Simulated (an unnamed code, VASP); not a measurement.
# TiTe2: VASP beside the unnamed code, part 2 of 2

Aim: how closely do two programs agree when they are given the same cell, functional and k mesh? The cell is taken from a series of runs on this material, whose earlier steps may have relaxed, scaled, displaced or heated it; both programs get it as it stands.

VASP 6.6.1 and the unnamed code.

So far: The starting structure; VASP: zone-centre phonons, PBE, pair 1.

### 3. The unnamed code: zone-centre phonons, PBE, pair 1

Level of this step: the unnamed code beside VASP: Kohn-Sham DFT, plane waves, PBE (unnamed code).

The unnamed code runs on its PAW soft_1 files.

The same cell, functional, mesh and smearing now go to the unnamed code, which takes its cutoff from its data sets.

input.yaml reads:

```yaml
crystal:
  lattice:
    - [3.7478685862, 0.0, 0.0]
    - [-1.8739342931, 3.2457494057, 0.0]
    - [0.0, 0.0, 31.0]
  atoms:
    - { symbol: Ti, position: [0.3333333333, 0.6666666667, 0.3225806452] }
    - { symbol: Te, position: [0.6666666667, 0.3333333333, 0.3801980962] }
    - { symbol: Te, position: [0.6666666667, 0.3333333333, 0.2649631941] }
  periodic: [true, true, false]
kpoints:
  mp_grid: { grid: [12, 12, 1] }
hamiltonian:
  xc: pbe
  pseudopotentials: { kind: paw, paw: { folder: soft_1 } }
scf:
  occupations: { method: gaussian, width: 0.01 }
output:
  eigenvalues: true
phonons:
  method: dfpt
```

On the command line:

```sh
dft run input.yaml --threads 4 --pin off --max-ram 16384MiB --backend cpu --events-out ev --progress --plain --runs-dir out
```

Numbers of over 12 decimals in the logs are rounded to 6 here.

The log of the run:

```text
Warning: crystal.symmetry: narrowed to the stabiliser of the run's FFT grids — unitary ops 12 → 6. A phonons.method: dfpt run fills in the rows of the dynamical matrix that it does not solve by its symmetry operations, which is exact only for operations that map its FFT grids onto themselves: filled in by any other, the frequencies could depend on the order in which like atoms are typed, or, by more than the grids' own error, on where the crystal sits among the grids' points. Excluded: 6 operations. The run can therefore solve more perturbations, solve them on more k-points, or both, and cost more. [rest of the remark cut]
Engine: dft, aarch64-unknown-linux-gnu
Pseudopotentials: kind: paw
Pseudopotential: Ti, paw, valence charge 12, recommended cutoff 420 eV (normal), soft_1/Ti.paw
Pseudopotential: Te, paw, valence charge 16, recommended cutoff 420 eV (normal), soft_1/Te.paw
Functional definition: PBE
  parameter kappa = 0.804
  parameter beta = 0.066725
  exchange = pbe_x(kappa = kappa, mu = beta*pi^2/3)
  correlation = pbe_c(beta = beta)
Crystal: 3 atoms, lattice volume = 377.104 Å³
Basis set: ecut = 420 eV, 7399 PW (Γ), exchange–correlation on 54×54×432 points (8 copies of the dense FFT grid, shifted against one another)
Bands: 27, of which v1, the nominal top of the filled ones, is band 22 counted from 1 (21 counted from 0)
Symmetry: 12 space group operations
k-points: 43 of 144 (irreducible under 2 space group operations, time reversal used)
Non-local potential: Ti, projectors of the file, l = 0: 3, l = 1: 2, l = 2: 3, l = 3: 1
Non-local potential: Te, projectors of the file, l = 0: 2, l = 1: 2, l = 2: 2, l = 3: 1
PAW form: soft (Blöchl's): semilocal exchange-correlation on the pseudo side does not see the compensation charge
PAW one-centre angular grid: Ti, 590 points (default); XC on 64 Gauss nodes
PAW one-centre angular grid: Te, 590 points (default); XC on 64 Gauss nodes
Initial density: superposition of atomic densities (neutral atoms: chi_scale 0, normalization atom)
Initial wavefunctions: pseudopotential atomic-orbital guess
Functional: x = pbe(κ = 0.804, μ = 0.219515), c = pbe(β = 0.066725)
iter 1 solved again at ethr=2.92e-3 eV; its pass at ethr=3.10e-3 eV (dr2=1.29e0 eV) is discarded
SCF iter   1: F=—  HF=-16461.799572 eV  |F-HF|=—  |Δ(HF+E_count)|=         —  Δρ=1.46e-2  dr2=1.28e0  ethr=2.92e-3  ⟨swp⟩=1.4  Hψ=10186  notcnv=0
preconditioner: auto → Resta (q_TF=auto, 1.907 Å⁻¹)  ε∞=2.6  [insulator: Δε(μ)=0.155 eV  Ē_g=6.142 eV  σ=0.010 eV  W_gap=1.00  n_scr=18 (ndim 8)  ℏωp=7.6 eV  f_vac=0.744  D(μ)=0.00/eV (n_scr^D=0)  ε∞_Penn≈2.6  vacuum switching on, ρ_ref=2.7e-3 e/Å³]
SCF iter   2: F=—  HF=-16461.567212 eV  |F-HF|=—  |Δ(HF+E_count)|=   2.32e-1  Δρ=8.29e-3  dr2=2.74e-1  ethr=2.92e-3  ⟨swp⟩=3.1  Hψ=2106  notcnv=0
SCF iter   3: F=—  HF=-16461.641728 eV  |F-HF|=—  |Δ(HF+E_count)|=   7.45e-2  Δρ=1.17e-2  dr2=1.13e0  ethr=6.24e-4  ⟨swp⟩=3.9  Hψ=2533  notcnv=0  defer=16  recentre
SCF iter   4: F=—  HF=-16461.551205 eV  |F-HF|=—  |Δ(HF+E_count)|=   9.05e-2  Δρ=3.39e-3  dr2=8.84e-2  ethr=6.24e-4  ⟨swp⟩=3.8  Hψ=2103  notcnv=0  defer=43
SCF iter   5: F=—  HF=-16461.545661 eV  |F-HF|=—  |Δ(HF+E_count)|=   5.54e-3  Δρ=4.42e-4  dr2=1.16e-3  ethr=2.01e-4  ⟨swp⟩=2.8  Hψ=1729  notcnv=0  defer=43
SCF iter   6: F=—  HF=-16461.545799 eV  |F-HF|=—  |Δ(HF+E_count)|=   1.38e-4  Δρ=1.89e-4  dr2=4.46e-4  ethr=2.64e-6  ⟨swp⟩=4.1  Hψ=2922  notcnv=0  defer=43
SCF iter   7: F=—  HF=-16461.545777 eV  |F-HF|=—  |Δ(HF+E_count)|=   2.22e-5  Δρ=5.96e-5  dr2=3.05e-5  ethr=1.01e-6  ⟨swp⟩=2.3  Hψ=1419  notcnv=0  defer=43
SCF iter   8: F=—  HF=-16461.545769 eV  |F-HF|=—  |Δ(HF+E_count)|=   7.61e-6  Δρ=1.99e-5  dr2=6.05e-6  ethr=6.93e-8  ⟨swp⟩=3.4  Hψ=2297  notcnv=0  defer=43
SCF iter   9: F=—  HF=-16461.545771 eV  |F-HF|=—  |Δ(HF+E_count)|=   2.46e-6  Δρ=2.74e-6  dr2=6.24e-8  ethr=1.38e-8  ⟨swp⟩=2.9  Hψ=1526  notcnv=0  defer=43
SCF iter  10: F=—  HF=-16461.545828 eV  |F-HF|=—  |Δ(HF+E_count)|=   5.67e-5  Δρ=5.97e-7  dr2=4.77e-9  ethr=1.42e-10  ⟨swp⟩=3.8  Hψ=2707  notcnv=0  defer=43
SCF iter  11: F=—  HF=-16461.545828 eV  |F-HF|=—  |Δ(HF+E_count)|=  3.49e-10  Δρ=4.67e-7  dr2=1.23e-9  ethr=1.09e-11  ⟨swp⟩=3.6  Hψ=2476  notcnv=0  defer=43
SCF iter  12: F=—  HF=-16461.545828 eV  |F-HF|=—  |Δ(HF+E_count)|=  1.20e-10  Δρ=6.90e-8  dr2=2.07e-11  ethr=2.80e-12  ⟨swp⟩=2.9  Hψ=1639  notcnv=0  defer=43
SCF iter  13: F=-16461.545828 eV  HF=-16461.545828 eV  |F-HF|=9.82e-11  |Δ(HF+E_count)|=  1.09e-11  Δρ=3.28e-8  dr2=6.15e-12  ethr=1.00e-12  ⟨swp⟩=19.0  Hψ=8329  notcnv=0
SCF 1 converged in 13 iterations: F = -16461.545828 eV  dr2 = 6.15e-12
  greatest PAW one-centre occupation: 0.999 electrons in one spin orbital (limit 2), on the Ti atom at site 0 (counted from 0), in its partial waves of l = 0
DFPT response loops at Γ: preconditioner auto → none (the input reference at scf.mixing.eps_inf says where Resta's filter doesn't serve); β = 0.50; Broyden in place of MSR1
SCF converged after 13 iterations
Free energy (F): -16461.545828 eV
Harris-Foulkes:  -16461.545828 eV  (|F-HF|=9.82e-11)
Internal energy: -16461.545828 eV  (E = F + TS)
E sigma→0 (E₀):  -16461.545828 eV
Fermi energy:    -5.220747 eV
--- Per-component energies (eV) ---
  E_band       = -1331.117731
  E_kinetic    = 623.631895
  E_local      = -89154.618919  (includes V_loc(G=0)·N_el)
  E_nonlocal   = 193.558496
  E_hartree    = 44161.002083
  E_xc         = -360.120901
  E_vxc        = -348.017581  (∫ρ·V_xc dr)
  E_paw        = -10385.842194  (= ΣΔE_a)
  E_vpaw       = -967.675575  (= ΣTr[D̂ρ^β])
  E_aug_tail   = 0.000107  (compensation charges beyond the density's cutoff)
  E_ewald      = 38460.843604
  E_smearing   = -0.000000  (= −TS)
  E_closure    = 0.000000  (closes the sum)
  Σ components = -16461.545828   (vs F -16461.545828, Δ=0.00e0)
--- Band table (eV; the first three rows and the last of 43) ---
  k-point 0: bands = [... 18 lower, -6.0419, -6.0419, -5.3114, -5.3114, -4.4280, -2.5085, -2.5085, -2.3714, ... 1 higher]
  k-point 1: bands = [... 18 lower, -6.2928, -6.0115, -5.4231, -5.4116, -4.4597, -2.7871, -2.7085, -2.5154, ... 1 higher]
  k-point 2: bands = [... 18 lower, -6.5200, -5.9296, -5.7232, -5.6958, -4.5956, -3.1626, -3.0944, -2.8498, ... 1 higher]
  k-point 42: bands = [... 18 lower, -7.8563, -7.3655, -7.2186, -5.9122, -4.7083, -3.5321, -3.3857, -2.9581, ... 1 higher]
--- Phonons (Γ-DFPT): 6 representative perturbations + reference, on 43 of 144 k-points (Σ response iterations 25) ---
  ASR residual: 1.472e-4 → 0.000e0 eV/Å²; symmetrization residual: 5.803e-5 eV/Å²
  The last average, over the group as it would stand without the narrowing to the FFT grids, took up to 2.446e-6 eV/Å² of the zone centre's force constants
  ASR residual per site (eV/Å²): 1.47e-4 3.34e-5 3.52e-5
  Γ frequencies (cm⁻¹): 0.00 0.00 0.00 57.06 57.06 147.22 187.13 187.13 255.77
  non-analytic LO–TO correction: not included (Born effective charges unavailable; polar crystals: no LO–TO splitting at Γ)
```

It took 93 s on 4 threads of Arm Neoverse V1, shared host; peak memory 1.8 GiB.

### 4. Comparison

Known differences besides the potentials themselves: the unnamed code cuts the interaction across the vacuum, VASP repeats the sheet with a dipole correction (LDIPOL); the data sets hold 44 valence electrons in the unnamed code (on its PAW soft_1 files) and 24 in VASP; the cutoff is 420 eV in the unnamed code and 500 eV in VASP. Total energies have different zeros and are not compared.

Both answers:

| quantity | unnamed code | VASP | difference |
| --- | --- | --- | --- |
| frequency 9 of the sorted lists (cm⁻¹) | 255.8 | 383.0 | -127.2 |

That frequency is where the two lists differ most. Here are all the zone-centre modes by rising frequency (cm⁻¹; imaginary ones negative). Three are rigid translations and should lie at zero:

```
program                                                      modes
 unnamed     0.0, 0.0, 0.0, 57.1, 57.1, 147.2, 187.1, 187.1, 255.8
   VASP  -99.2, -0.1, -0.1, 56.9, 56.9, 147.5, 187.6, 187.6, 383.0
```

Not compared: the zone-centre modes one by one (VASP has an acoustic mode far from zero). Where the cell holds vacuum, a pressure given here is an average over it and none of the material.

### 5. VASP: zone-centre phonons, PBE, pair 2

Second derivatives magnify differences that forces hide, and they need a tight electronic threshold.

INCAR reads:

```
SYSTEM = TiTe2
PREC = Accurate
ENCUT = 500
EDIFF = 1E-08
NELM = 120
ISMEAR = 0
SIGMA = 0.01
LREAL = .FALSE.
ALGO = Normal
GGA = PE
NBANDS = 18
LASPH = .TRUE.
LORBIT = 11
LWAVE = .FALSE.
LCHARG = .FALSE.
ISIF = 2
LDIPOL = .TRUE.
IDIPOL = 3
DIPOL = 0.5 0.5 0.323
LVHAR = .TRUE.
IBRION = 8
GGA_COMPAT = .FALSE.
EFERMI = MIDGAP
NELMDL = -8
KPAR = 2
```

POSCAR reads:

```
TiTe2
1.0
    3.7853472720      0.0000000000      0.0000000000
   -1.8926736360      3.2457494057      0.0000000000
    0.0000000000      0.0000000000     31.0000000000
Ti Te
1 2
Direct
    0.3326379786      0.6652759571      0.3225806452
    0.6670143441      0.3340286881      0.3800290395
    0.6670143441      0.3340286881      0.2651322508
```

KPOINTS reads:

```
Automatic mesh
0
Gamma
12 12 1
0 0 0
```

The projector-augmented-wave data sets are Ti_sv and Te (PBE family, release 64).

On the command line:

```sh
mpirun -np 2 vasp_std
```

The log of the run:

```text
[... set-up lines as in an earlier step ...]
 entering main loop
       N       E                     dE             d eps       ncg     rms          rms(c)
DAV:   1     0.146687602119E+03    0.14669E+03   -0.99042E+03  1892   0.937E+02
DAV:   2     0.143042337853E+01   -0.14526E+03   -0.14271E+03  2078   0.217E+02
DAV:   3    -0.171247209543E+02   -0.18555E+02   -0.18407E+02  2878   0.708E+01
DAV:   4    -0.181838343571E+02   -0.10591E+01   -0.10545E+01  2144   0.164E+01
[...]
DAV:  31    -0.158794180937E+02   -0.69440E-07    0.17739E-10  1142   0.144E-04    0.688E-05
DAV:  32    -0.158794181120E+02   -0.18244E-07    0.60384E-10   966   0.102E-04    0.276E-05
DAV:  33    -0.158794181206E+02   -0.85847E-08    0.82474E-10   892   0.477E-05
   1 F= -.15879418E+02 E0= -.15879418E+02  d E =-.477374E-42
 Linear response reoptimize wavefunctions to high precision
DAV:   1    -0.158794181239E+02   -0.33210E-08    0.86137E-10  1186   0.243E-05
DAV:   2    -0.158794181239E+02   -0.90949E-11    0.87892E-10   898   0.978E-06
 Linear response DOF=           6
 Linear response progress:
[...]
RMM:  13    -0.417080918197E-01   -0.24965E-07    0.21095E-07  4161   0.159E-04    0.144E-05
RMM:  14    -0.417081025498E-01   -0.10730E-07    0.77906E-09  4180   0.858E-05    0.753E-06
RMM:  15    -0.417081062107E-01   -0.36610E-08    0.20325E-08  4145   0.497E-05    0.234E-06
 first order change of Fermi-energy   0.45430E+00
 force on displaced ion       2 direction 2 :   0.000  -2.004  -0.064
 Linear response progress:
  Degree of freedom:   6/  6
       N       E                     dE             d eps       ncg     rms          rms(c)
RMM:   1    -0.108274676387E+00   -0.10827E+00   -0.84091E-02  3338   0.214E+00
RMM:   2    -0.792513028409E-01    0.29023E-01   -0.16703E-02  3291   0.543E-01    0.263E-01
RMM:   3    -0.760493948579E-01    0.32019E-02   -0.16391E-02  3196   0.454E-01    0.207E-01
RMM:   4    -0.737312831325E-01    0.23181E-02   -0.21498E-03  2877   0.288E-01    0.847E-02
[...]
RMM:  21    -0.740176637835E-01    0.30780E-07   -0.72080E-08  4007   0.250E-05    0.567E-06
RMM:  22    -0.740176860227E-01   -0.22239E-07   -0.44968E-08  3697   0.159E-05    0.127E-06
RMM:  23    -0.740176942557E-01   -0.82330E-08   -0.32550E-08  3970   0.798E-06    0.158E-06
 first order change of Fermi-energy   0.71785E+00
 force on displaced ion       2 direction 3 :   0.000  -0.036  -3.630
 Linear response finished
```

Parts of OUTCAR (step 5):

```text
  Total       -0.4223983     -0.1489114      0.0395518      0.0000000      0.0000000      0.0000000
  in kB       -1.7768484     -0.6264062      0.1663774      0.0000000      0.0000000      0.0000000
  external PRESSURE =      -0.7456257 kB  Pullay stress =       0.0000000 kB

 POSITION                                       TOTAL-FORCE (eV/Angst)
 -----------------------------------------------------------------------------------
      0.00000      2.15932     10.00000         0.000000     -0.000686      0.000000
      1.89267      1.08417     11.78090        -0.000000      0.000343      0.015023
      1.89267      1.08417      8.21910        -0.000000      0.000343     -0.015023
 -----------------------------------------------------------------------------------
    total drift:                               -0.000000      0.000387     -0.000010

[... 2 further parts left out ...]
```

### 6. The unnamed code: zone-centre phonons, PBE, pair 2

The same cell, functional, mesh and smearing now go to the unnamed code, which takes its cutoff from its data sets.

The cell is taken from a series of runs on this material, whose earlier steps may have relaxed, scaled, displaced or heated it; both programs get it as it stands.

input.yaml, the sections that differ from step 3:

```yaml
crystal:
  lattice:
    - [3.785347272, 0.0, 0.0]
    - [-1.892673636, 3.2457494057, 0.0]
    - [0.0, 0.0, 31.0]
  atoms:
    - { symbol: Ti, position: [0.3326379786, 0.6652759571, 0.3225806452] }
    - { symbol: Te, position: [0.667014344, 0.3340286881, 0.3800290395] }
    - { symbol: Te, position: [0.667014344, 0.3340286881, 0.2651322508] }
  periodic: [true, true, false]
# kpoints, hamiltonian, scf, output, phonons: as in step 3
```

On the command line:

```sh
dft run input.yaml --threads 4 --pin off --max-ram 16384MiB --backend cpu --events-out ev --progress --plain --runs-dir out
```

The log of the run:

```text
[...]
Crystal: 3 atoms, lattice volume = 380.875 Å³
Basis set: ecut = 420 eV, 7483 PW (Γ), exchange–correlation on 54×54×432 points (8 copies of the dense FFT grid, shifted against one another)
Bands: 27, of which v1, the nominal top of the filled ones, is band 22 counted from 1 (21 counted from 0)
Symmetry: 4 space group operations
[...]
k-point 2: bands = [... 18 lower, -6.4989, -6.0160, -5.7725, -5.7097, -4.5968, -3.1735, -3.1417, -2.9370, ... 1 higher]
  k-point 42: bands = [... 18 lower, -7.8772, -7.3866, -7.2163, -5.9168, -4.7259, -3.6123, -3.4205, -2.9799, ... 1 higher]
[...]
ASR residual: 5.047e-5 → 0.000e0 eV/Å²; symmetrization residual: 1.471e-5 eV/Å²
[...]
ASR residual per site (eV/Å²): 5.05e-5 4.49e-5 4.48e-5
  Γ frequencies (cm⁻¹): 0.00 0.00 0.00 55.06 56.81 146.90 186.73 191.80 252.42
[...]
[key lines of the parts left out:]
SCF converged after 12 iterations
Free energy (F): -16461.543751 eV
Fermi energy:    -5.237169 eV
```

Run time: 2.3 min. Hardware: 4 threads of Arm Neoverse V1, shared host; peak memory 1.8 GiB.

### 7. Comparison

What differs besides the data sets and the points named for the pairs above, as far as they apply: the data sets hold 44 valence electrons in the unnamed code (on its PAW soft_1 files) and 24 in VASP. Total energies have different zeros and are not compared.

Compared:

```csv
quantity,unnamed code,VASP,difference
frequency 9 of the sorted lists (cm⁻¹),252.4,379.8,-127.4
```

That frequency is where the two lists differ most. Here are all the zone-centre modes by rising frequency (cm⁻¹; imaginary ones negative). Three are rigid translations and should lie at zero:

| program | modes |
| --- | --- |
| unnamed code | 0.0, 0.0, 0.0, 55.1, 56.8, 146.9, 186.7, 191.8, 252.4 |
| VASP | -99.0, -0.1, 0.0, 54.9, 56.6, 147.1, 187.1, 192.2, 379.8 |

Not compared: the zone-centre modes one by one (VASP has an acoustic mode far from zero). Where the cell holds vacuum, a pressure given here is an average over it and none of the material.

### 8. Outcome

| Item | Value |
| --- | --- |
| difference in frequency 9 of the sorted lists (zone-centre phonons, PBE, pair 1) | -127 cm⁻¹ |
| difference in frequency 9 of the sorted lists (zone-centre phonons, PBE, pair 2) | -127 cm⁻¹ |

**Reading.** The difference in frequency 9 of the sorted lists is -127 cm⁻¹ (zone-centre phonons, PBE, pair 1). The data sets hold unlike numbers of valence electrons (44 in the unnamed code and 24 in VASP), so part of the differences may come from the potentials. What causes the difference of the zone-centre phonons, PBE, pair 1 pair stays open here. What causes the difference of the zone-centre phonons, PBE, pair 2 pair stays open here. 1 further pair of this series is not shown here. How closely two codes agree says nothing of how well the functional describes the real material.

### Going back: the dipole correction in a response run

The input of VASP's phonon run in step 5 combines linear response (IBRION = 8) with the dipole correction (LDIPOL). VASP doesn't warn of that, but in this version the combination can spoil the modes that move atoms along the normal. The modes show it: a free slab can be moved in any direction at no cost, so three of them must be zero, yet only two lie within 10 cm⁻¹ of zero.

The rerun leaves the dipole correction out. Changes to INCAR:

```diff
-LDIPOL = .TRUE.
-IDIPOL = 3
-DIPOL = 0.5 0.5 0.323
-LVHAR = .TRUE.
-KPAR = 2
+KPAR = 8
```

KPAR shares the k points among the ranks. Before and after:

| run | LDIPOL |
| --- | --- |
| first run | on |
| rerun | off |
| finite displacements | on |

The modes in cm⁻¹, with imaginary ones negative and each column sorted, so that a row need not be the same vibration throughout:

| no. | first run | rerun | finite displacements | unnamed code, unchanged |
| --- | --- | --- | --- | --- |
| 1 | -99.0 | -0.1 | -0.1 | 0.0 |
| 2 | -0.1 | 0.0 | -0.1 | 0.0 |
| 3 | 0.0 | 0.0 | 0.0 | 0.0 |
| 4 | 54.9 | 54.9 | 54.9 | 55.1 |
| 5 | 56.6 | 56.6 | 56.6 | 56.8 |
| 6 | 147.1 | 147.1 | 147.1 | 146.9 |
| 7 | 187.1 | 187.1 | 187.1 | 186.7 |
| 8 | 192.2 | 192.2 | 192.3 | 191.8 |
| 9 | 379.8 | 252.7 | 252.1 | 252.4 |

Finite displacements (IBRION = 6) are an independent check, and do work with the dipole correction. Row by row, the rerun and that check differ by at most 0.6 cm⁻¹. The first run was on 2 MPI ranks of Intel Xeon 6975P-C (Granite Rapids), shared host. The new runs used another build of VASP 6.6.1, on 8 MPI ranks of AMD EPYC (Zen 4) in a virtual machine, shared host.

Other runs of this study shared this setting, and were rerun too (modes are numbered from the lowest):

| run | quantity | first | rerun |
| --- | --- | --- | --- |
| PBE phonon run, first cell vector 3.748 Å | mode 1 (cm⁻¹) | -99.2 | -0.1 |
|  | mode 9 (cm⁻¹) | 383.0 | 255.8 |

Row by row, the first run and the rerun differ most at no. 1 (-99.0 against -0.1 cm⁻¹) and no. 9 (379.8 against 252.7 cm⁻¹). Row by row, the rerun and the unnamed code differ by at most 0.4 cm⁻¹. These values supersede the first ones. Other numbers and conclusions above still rest on the first settings, and may be off too.

[Lines on the potential files, build, host, timing and source positions are cut from VASP's logs without a mark.]

[Logs are printed without paths, hosts, clocks, repeated set-up lines and the standing remarks that a program may print on its own settings, such as how far it seeks lower states.]

[Hosts, paths, dates, database ids (printed as entryN), source tags and the programs' standing remarks are cut or masked in the printed files.]

[VASP runs that did not converge can be left out without a line of their own.]
